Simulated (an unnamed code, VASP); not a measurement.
## SiGe3: VASP beside the unnamed code

```xyz
4
Lattice="2.9559 0.0000 0.0000 0.0000 2.9559 0.0000 0.0000 0.0000 8.3606" Properties=species:S:1:pos:R:3 pbc="T T T"
Si    1.4780    1.4780    4.1803
Ge    0.0000    0.0000    6.2704
Ge    1.4780    1.4780    0.0000
Ge    0.0000    0.0000    2.0901
```

Alike in both runs: task relaxation of cell and atoms; functional PBE; k mesh 6 × 6 × 2; occupations gaussian, width 0.1 eV; no spin polarisation.

```csv
,VASP,unnamed code
version,VASP 6.6.1,unnamed code
potentials or method,"VASP PAW PBE potentials, release 64 (Si, Ge_d), cutoff 600 eV","scalar-relativistic, plane waves, PAW"
valence electrons in the cell,46,46
```

```tsv
	VASP	unnamed code	unnamed code less VASP
gap on the k mesh at the Fermi level, each at its own relaxed structure (eV)	none	none	-
relaxed volume (Å³/atom)	18.55	18.69	+0.141
relaxed cell length with the largest relative difference (Å)	2.935	2.954	+0.0184
```

A gap of «none» marks a metal or a gap that the smearing closes.

The k mesh is coarse, so the values compare programs but aren't converged. Noted on VASP's run: too few bands were computed for a metal, which may touch its energy and stress.

Cost of the runs:

- unnamed code: 18 s of wall time on 1 thread of an Intel Xeon at 2.7 GHz, started by `dft run input.yaml --threads 1 --pin off --max-ram 2560MiB --backend cpu --events-out ev --progress --plain --runs-dir out`.

Each time is that of a single run on a host shared with other jobs, which can slow it. The unnamed code's time covers its whole relaxation, of 7 steps. The unnamed code was a development build.

Follow-up:

The output of the VASP run above holds a warning:

```
Your highest band is occupied at some k-points! Unless you are
performing a calculation for an insulator or semiconductor, without
unoccupied bands, you have included TOO FEW BANDS!! Please increase
the parameter NBANDS in file INCAR to ensure that the highest band
is unoccupied at all k-points. It is always recommended to include
a few unoccupied bands to accelerate the convergence of
molecular-dynamics runs (even for insulators or semiconductors),
since the presence of unoccupied bands improves wavefunction
prediction and helps to suppress 'band-crossings'.
```

With 27 bands the highest one wasn't always empty. A run without an empty band can't tell whether further states should be occupied, and if they should, its results are off.

The run was repeated with this line in the INCAR, all else as before:

```
NBANDS = 38
```

The warning no longer appears.

|  | first run | second run |
| --- | --- | --- |
| relaxed volume per atom (Å³) | 18.55 | 18.64 |
| relaxed length of the first cell vector (Å) | 2.935 | 2.939 |

Here the values hardly move, which could only be known by checking.

Both runs used VASP 6.6.1, the later one in a build with local bug fixes.
